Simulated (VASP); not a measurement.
# GaSb4 (P4/mmm) in VASP: further runs

The runs below take GaSb4 through relaxation of cell and atoms, with PBE.

Everything below comes from runs of VASP 6.6.1. Logs are shortened: lines on timing, memory, paths and dates and some standing lists are left out, and cuts for length are marked.

## (1) The cell of the first run

Symmetry: P4/mmm, No. 123, tetragonal system. Conventional cell: a = 4.486 Å, b = 4.486 Å, c = 7.344 Å, α = 90.00°, β = 90.00°, γ = 90.00°. Ga (site symmetry 4/mmm) has 8 Sb at 3.12 Å within 4.1 Å. Sb (site symmetry 2mm) has 5 Sb at 3.00 to 3.17 Å and 2 Ga at 3.12 Å within 4.0 Å.

The cell was generated, and may not be a known phase.

## (2) Relaxation of cell and atoms, PBE

Contents of INCAR:

```
SYSTEM = GaSb4
PREC = Accurate ; ENCUT = 600
EDIFF = 1E-6 ; ISMEAR = 0
SIGMA = 0.1 ; LREAL = .FALSE.
LASPH = .TRUE. ; NELM = 80
ALGO = Normal ; ISIF = 3
LWAVE = .FALSE. ; LCHARG = .FALSE.
GGA = PE ; IBRION = 2
NSW = 90 ; EDIFFG = -0.04
```

Contents of KPOINTS:

```
regular mesh
0
G
  4 4 4
  0 0 0
```

Contents of POSCAR:

```
GaSb4
1.0
    4.4861320622      0.0000000000      0.0000000000
    0.0000000000      4.4861320622      0.0000000000
    0.0000000000      0.0000000000      7.3443225874
Ga Sb
1 4
Direct
    0.5000000000      0.5000000000      0.0000000000
    0.0000000000      0.5000000000      0.7044708781
    0.5000000000      0.0000000000      0.7044708781
    0.0000000000      0.5000000000      0.2955291219
    0.5000000000      0.0000000000      0.2955291219
```

Potentials or basis: VASP PAW PBE potentials, release 64 (Ga_d, Sb).

Run with:

```console
> cat potpaw_PBE.64/Ga_d/POTCAR potpaw_PBE.64/Sb/POTCAR > POTCAR
> mpirun -np 1 vasp_std > vasp.out
```

OUTCAR:

```text
SYSTEM = GaSb4
   PREC = Accurate
   ENCUT = 600
   EDIFF = 1E-6
   ISMEAR = 0
   LREAL = .FALSE.
   LASPH = .TRUE.
   NELM = 80
   ISIF = 3
   GGA = PE
   IBRION = 2
   NSW = 90
   EDIFFG = -0.04

 ion  position               nearest neighbor table
   1  0.500  0.500  0.000-   2 3.12   3 3.12   4 3.12   5 3.12   3 3.12   5 3.12   2 3.12   4 3.12

   2  0.000  0.500  0.704-   4 3.00   1 3.12   1 3.12   3 3.17   3 3.17   3 3.17   3 3.17
   3  0.500  0.000  0.704-   5 3.00   1 3.12   1 3.12   2 3.17   2 3.17   2 3.17   2 3.17
   4  0.000  0.500  0.296-   2 3.00   1 3.12   1 3.12   5 3.17   5 3.17   5 3.17   5 3.17
   5  0.500  0.000  0.296-   3 3.00   1 3.12   1 3.12   4 3.17   4 3.17   4 3.17   4 3.17

  LATTYP: Found a simple tetragonal cell.
 ALAT       =     4.4861320622
 C/A-ratio  =     1.6371168939

  Lattice vectors:

 A1 = (   4.4861320622,   0.0000000000,   0.0000000000)
 A2 = (   0.0000000000,   4.4861320622,   0.0000000000)
 A3 = (   0.0000000000,   0.0000000000,   7.3443225874)

Analysis of symmetry for initial positions (statically):
=====================================================================
 Subroutine PRICEL returns:
 Original cell was already a primitive cell.

 Routine SETGRP: Setting up the symmetry group for a
 simple tetragonal supercell.

 Subroutine GETGRP returns: Found 16 space group operations
 (whereof 16 operations were pure point group operations)
 out of a pool of 16 trial point group operations.

The static configuration has the point symmetry D_4h.

Analysis of symmetry for dynamics (positions and initial velocities):
=====================================================================
 Subroutine PRICEL returns:
 Original cell was already a primitive cell.

 Routine SETGRP: Setting up the symmetry group for a
 simple tetragonal supercell.

 Subroutine GETGRP returns: Found 16 space group operations
 (whereof 16 operations were pure point group operations)
 out of a pool of 16 trial point group operations.

The dynamic configuration has the point symmetry D_4h.

 Subroutine INISYM returns: Found 16 space group operations
 (whereof 16 operations are pure point group operations),
 and found     1 'primitive' translations

----------------------------------------------------------------------------------------

                                     Primitive cell

  volume of cell :     147.8073

  direct lattice vectors                    reciprocal lattice vectors
     4.486132062  0.000000000  0.000000000     0.222909176  0.000000000  0.000000000
     0.000000000  4.486132062  0.000000000     0.000000000  0.222909176  0.000000000
     0.000000000  0.000000000  7.344322587     0.000000000  0.000000000  0.136159596

  length of vectors
     4.486132062  4.486132062  7.344322587     0.222909176  0.222909176  0.136159596

  position of ions in fractional coordinates (direct lattice)
     0.500000000  0.500000000  0.000000000
     0.000000000  0.500000000  0.704470878
     0.500000000  0.000000000  0.704470878
     0.000000000  0.500000000  0.295529122
     0.500000000  0.000000000  0.295529122

  ion indices of the primitive-cell ions
   primitive index   ion index
                 1           1
                 2           2
                 3           3
                 4           4
                 5           5

----------------------------------------------------------------------------------------

 KPOINTS: regular mesh

Automatic generation of k-mesh.
 Grid dimensions read from file:
 generate k-points for:    4    4    4

 Generating k-lattice:

  Cartesian coordinates                     Fractional coordinates (reciprocal lattice)
     0.055727294  0.000000000  0.000000000     0.250000000  0.000000000  0.000000000
     0.000000000  0.055727294  0.000000000     0.000000000  0.250000000  0.000000000
     0.000000000  0.000000000  0.034039899     0.000000000  0.000000000  0.250000000

  Length of vectors
     0.055727294  0.055727294  0.034039899

  Shift w.r.t. Gamma in fractional coordinates (k-lattice)
     0.000000000  0.000000000  0.000000000

 Subroutine IBZKPT returns following result:
 ===========================================

 Found     18 irreducible k-points:

 Following reciprocal coordinates:
            Coordinates               Weight
  0.000000  0.000000  0.000000      1.000000
  0.250000  0.000000  0.000000      4.000000
  0.500000  0.000000  0.000000      2.000000
  0.250000  0.250000  0.000000      4.000000
  0.500000  0.250000  0.000000      4.000000
  0.500000  0.500000  0.000000      1.000000
[... 10 lines left out ...]
  0.500000  0.250000  0.500000      4.000000
  0.500000  0.500000  0.500000      1.000000
   k-points           NKPTS =     18   k-points in BZ     NKDIM =     18   number of bands    NBANDS=     20
   number of dos      NEDOS =    301   number of ions     NIONS =      5
   total plane-waves  NPLWV =  77760
   dimension x,y,z NGX =    36 NGY =   36 NGZ =   60
   dimension x,y,z NGXF=    72 NGYF=   72 NGZF=  120
   ions per type =               1   4
   NGX,Y,Z   is equivalent  to a cutoff of  13.34, 13.34, 13.58 a.u.
   NGXF,Y,Z  is equivalent  to a cutoff of  26.68, 26.68, 27.16 a.u.
 SYSTEM =  GaSb4
   PREC   = accura    normal or accurate (medium, high low for compatibility)
   ISTART =      0    job   : 0-new  1-cont  2-samecut
   ICHARG =      2    charge: 1-file 2-atom 10-const
   ISPIN  =      1    spin polarized calculation?
   LNONCOLLINEAR =      F non collinear calculations
   LSORBIT =      F    spin-orbit coupling
   LASPH  =      T    aspherical Exc in radial PAW
   ENCUT  =  600.0 eV  44.10 Ry    6.64 a.u.   8.96  8.96 14.67*2*pi/ulx,y,z
   NELM   =     80;   NELMIN=  2; NELMDL= -5     # of ELM steps
   EDIFF  = 0.1E-05   stopping-criterion for ELM
   LREAL  =      F    real-space projection
   EDIFFG = -.4E-01   stopping-criterion for IOM
   NSW    =     90    number of steps for IOM
   IBRION =      2    ionic relax: 0-MD 1-quasi-New 2-CG
   NFREE  =      1    steps in history (QN), initial steepest desc. (CG)
   ISIF   =      3    stress and relaxation
   ISYM   =      2    0-nonsym 1-usesym 2-fastsym
   POTIM  = 0.5000    time-step for ionic-motion
   TEBEG  =    0.0;   TEEND  =   0.0 temperature during run
   PSTRESS=    0.0 pullay stress
   NELECT =      33.0000    total number of electrons
   NUPDOWN=      -1.0000    fix difference up-down
   EMIN   =  10.00;   EMAX   =-10.00  energy-range for DOS
   EFERMI =   0.00;   METHOD = LEGACY
   ISMEAR =     0;   SIGMA  =   0.10  broadening in eV -4-tet -1-fermi 0-gaus
   EFERMI_NEDOS =   21; number of points for ismear=-14 and -15
   IALGO  =     38    algorithm
   IMIX   =      4    mixing-type and parameters
     AMIX     =   0.40;   BMIX     =  1.00
     AMIX_MAG =   1.60;   BMIX_MAG =  1.00
  volume/ion in A,a.u.               =      29.56       199.49
  Fermi-wavevector in a.u.,A,eV,Ry     =   0.993149  1.876779 13.420024  0.986344
  Thomas-Fermi vector in A             =   2.125010
   LORBIT       =      0    0 simple, 1 ext, 2 COOP (PROOUT), +10 PAW based schemes
   GGA     = PE    functional components
   LHFCALC =     F    Hartree Fock is set to
   AEXX    =    0.0000 exact exchange contribution
   IVDW    =     0    specifies the selected vdW correction
   LEPSILON=     F    determine dielectric tensor
   LRPA    =     F    only Hartree local field effects (RPA)
 conjugate gradient relaxation of ions
 non-spin polarized calculation
 Gauss-broadening in eV      SIGMA  =   0.10
  energy-cutoff  :      600.00
  volume of cell :      147.81
 maximum number of plane-waves:      4972
 NGX is ok and might be reduce to    36
   NGX = 17   NGY = 17   NGZ = 29

--------------------------------------- Ionic step        1  -------------------------------------------

 number of electron      32.9999993 magnetization

 Free energy of the ion-electron system (eV)
  ---------------------------------------------------
  ext. energy  EPLUGINS =         0.00000000
  ---------------------------------------------------
  free energy    TOTEN  =       -18.95260612 eV

  energy without entropy =      -18.93593462  energy(sigma->0) =      -18.94427037

------------------------ aborting loop because EDIFF is reached ----------------------------------------

  FORCE on cell =-STRESS in cart. coord.  units (eV):
  Direction    XX          YY          ZZ          XY          YZ          ZX
  --------------------------------------------------------------------------------------
  -------------------------------------------------------------------------------------
  Total        0.2416952      0.2416952     -0.3309795      0.0000000      0.0000000      0.0000000
  in kB        2.6198882      2.6198882     -3.5876980      0.0000000      0.0000000      0.0000000
  external PRESSURE =       0.5506928 kB  Pullay stress =       0.0000000 kB
[... 63 lines left out ...]
  energy  without entropy=      -18.9377037986  energy(sigma->0) =      -18.94600975

--------------------------------------- Ionic step        3  -------------------------------------------

 number of electron      33.0000000 magnetization

 Free energy of the ion-electron system (eV)
  ---------------------------------------------------
  ext. energy  EPLUGINS =         0.00000000
  ---------------------------------------------------
  free energy    TOTEN  =       -18.95498786 eV

  energy without entropy =      -18.93871489  energy(sigma->0) =      -18.94685138

 E-fermi :   6.3185     XC(G=0):  -9.4417

 val. band max:        6.2524379723   @ k =   0.5000   0.0000   0.2500
 cond. band min:       6.3372767025   @ k =   0.2500   0.2500   0.2500
 fundamental gap:      0.0848387302
 Fermi energy:         6.3184507416

 k-point     1 :       0.0000    0.0000    0.0000
  band No.  band energies     occupation
      1      -8.6738      2.00000
      2      -8.6738      2.00000
      3      -8.6709      2.00000
      4      -8.6647      2.00000
      5      -8.6486      2.00000
      6      -5.8650      2.00000
[... 12 lines left out ...]
     19       7.9731      0.00000
[... 422 lines left out ...]
  FREE ENERGIE OF THE ION-ELECTRON SYSTEM (eV)
  ---------------------------------------------------
  free  energy   TOTEN  =       -18.9549878636 eV

  energy  without entropy=      -18.9387148933  energy(sigma->0) =      -18.94685138

 reached required accuracy - stopping structural energy minimisation
```

Wall time 55 s (1 thread of Intel Xeon 6975P-C (Granite Rapids), shared host); peak memory 0.31 GiB.

What came out:

```yaml
Free_energy: -18.9550 eV
Relaxed_volume: 29.65 Å³/atom
Relaxed_cell: a = 4.508 Å, b = 4.508 Å, c = 7.296 Å, α = 90.00°, β = 90.00°, γ = 90.00°
Space_group_after_relaxing_to_0.1_Å: P4/mmm (No. 123)
Energy_gained_by_relaxing: 0.5 meV/atom
Ionic_steps: 3
Pressure_after_relaxing: 0.0 GPa
Largest_force_after_relaxing: 0.005 eV/Å
```

Forces on the atoms (eV/Å):
```
Ga   0.000  0.000  0.000
Sb   0.000  0.000  0.005
Sb   0.000  0.000  0.005
Sb   0.000  0.000 -0.005
Sb   0.000  0.000 -0.005
```

Step by step:
| step | energy change (eV) | largest force (eV/Å) | pressure (GPa) | volume (Å³) |
| --- | --- | --- | --- | --- |
| 1 | 0.0000 | 0.0040 | 0.06 | 147.81 |
| 2 | -0.0017 | 0.0031 | 0.01 | 148.02 |
| 3 | -0.0024 | 0.0052 | -0.03 | 148.25 |

Final structure:
```
CELL_PARAMETERS angstrom
4.50765 0.00000 0.00000
0.00000 4.50765 0.00000
0.00000 0.00000 7.29608
ATOMIC_POSITIONS crystal
Ga 0.50000 0.50000 0.00000
Sb 0.00000 0.50000 0.70452
Sb 0.50000 0.00000 0.70452
Sb 0.00000 0.50000 0.29548
Sb 0.50000 0.00000 0.29548
```

Caveat: the highest band isn't always empty, so the run may have too few bands; spin-orbit coupling is left out, which moves the levels of the heavy elements.

## (3) Relaxation of cell and atoms, PBE

Contents of INCAR:

```
SYSTEM = GaSb4
PREC = Accurate ; ENCUT = 600
EDIFF = 1E-6 ; ISMEAR = 0
SIGMA = 0.1 ; LREAL = .FALSE.
LASPH = .TRUE. ; NELM = 60
ALGO = Normal ; ISIF = 3
LWAVE = .FALSE. ; LCHARG = .FALSE.
GGA = PE ; IBRION = 2
NSW = 100 ; EDIFFG = -0.01
```

Contents of KPOINTS:

```
Automatic mesh
0
G
  8 8 6
  0 0 0
```

POSCAR is that of step 2.

Potentials or basis: VASP PAW PBE potentials, release 64 (Ga_d, Sb).

Run with:

```console
> cat potpaw_PBE.64/Ga_d/POTCAR potpaw_PBE.64/Sb/POTCAR > POTCAR
> mpirun -np 1 vasp_std > vasp.out
```

Run time: 4.3 min. Hardware: 1 thread of Intel Xeon 6975P-C (Granite Rapids), shared host; peak memory 0.42 GiB.

It converged, with:

```yaml
Free_energy: -18.8726 eV
Relaxed_volume: 29.91 Å³/atom
Relaxed_cell: a = 4.535 Å, b = 4.535 Å, c = 7.270 Å, α = 90.00°, β = 90.00°, γ = 90.00°
Space_group_after_relaxing_to_0.1_Å: P4/mmm (No. 123)
Energy_gained_by_relaxing: 2.4 meV/atom
Ionic_steps: 6
Pressure_after_relaxing: 0.0 GPa
Band_gap_on_the_k_mesh: zero (an odd number of electrons rules out a gap without spin polarisation)
```

The path:
| step | energy change (eV) | largest force (eV/Å) | pressure (GPa) | volume (Å³) |
| --- | --- | --- | --- | --- |
| 1 | 0.0000 | 0.1136 | 0.31 | 147.81 |
| 2 | -0.0095 | 0.0691 | 0.02 | 149.03 |
| 3 | -0.0118 | 0.0227 | -0.18 | 150.09 |
| 4 | -0.0118 | 0.0261 | -0.17 | 150.02 |
| 5 | -0.0121 | 0.0123 | 0.07 | 149.32 |
| 6 | -0.0122 | 0.0001 | 0.00 | 149.54 |

Final structure:
```
CELL_PARAMETERS angstrom
4.53546 0.00000 0.00000
0.00000 4.53546 0.00000
0.00000 0.00000 7.26954
ATOMIC_POSITIONS crystal
Ga 0.50000 0.50000 0.00000
Sb 0.00000 0.50000 0.70294
Sb 0.50000 0.00000 0.70294
Sb 0.00000 0.50000 0.29706
Sb 0.50000 0.00000 0.29706
```

Levels at points of the mesh, in eV from the Fermi level:
```
           k point  band 13  band 14  band 15  band 16  band 17  band 18  band 19  band 20
(0.00, 0.00, 0.00)    -1.98    -1.98    -1.10    -0.87     0.03     1.72     1.72     2.62
(0.50, 0.00, 0.00)    -1.51    -1.24    -0.91    -0.38    -0.11     0.19     0.36     0.76
(0.50, 0.50, 0.00)    -3.52    -3.50    -3.50    -2.76     2.30     2.86     2.86     4.38
(0.00, 0.00, 0.50)    -3.19    -2.60    -2.60    -0.07     1.31     1.83     2.70     2.70
(0.50, 0.00, 0.50)    -1.30    -1.12    -1.10    -1.01    -0.99    -0.73    -0.06     0.04
(0.50, 0.50, 0.50)    -3.79    -1.85    -1.85    -1.11    -0.51    -0.51     1.71     4.14
```

Caveat: the highest band isn't always empty, so the run may have too few bands; spin-orbit coupling is left out, which moves the levels of the heavy elements; an odd number of electrons without spin polarisation forces a metal; a magnetic or distorted state may lie lower.

Checking the settings:

There is a warning in the output of one of the VASP runs behind these results (GaSb4, PBE, 4×4×4 mesh):

```
Your highest band is occupied at some k-points! Unless you are
performing a calculation for an insulator or semiconductor, without
unoccupied bands, you have included TOO FEW BANDS!! Please increase
the parameter NBANDS in file INCAR to ensure that the highest band
is unoccupied at all k-points. It is always recommended to include
a few unoccupied bands to accelerate the convergence of
molecular-dynamics runs (even for insulators or semiconductors),
since the presence of unoccupied bands improves wavefunction
prediction and helps to suppress 'band-crossings'.
```

With 20 bands the highest one wasn't always empty. A run without an empty band can't tell whether further states should be occupied, and if they should, its results are off.

The run was repeated with this line in the INCAR, all else as before:

```
NBANDS = 28
```

The warning no longer appears.

|  | first run | second run |
| --- | --- | --- |
| energy per atom, σ → 0 (eV) | -3.7894 | -3.7892 |
| relaxed volume per atom (Å³) | 29.65 | 29.60 |
| relaxed length of the first cell vector (Å) | 4.508 | 4.497 |
| relaxed length of the third cell vector (Å) | 7.296 | 7.321 |

Here the values hardly move, which could only be known by checking.

Both runs used VASP 6.6.1, the later one in a build with local bug fixes. The second took 74 s on one core of an Intel Xeon Platinum 8259CL, on a shared host.
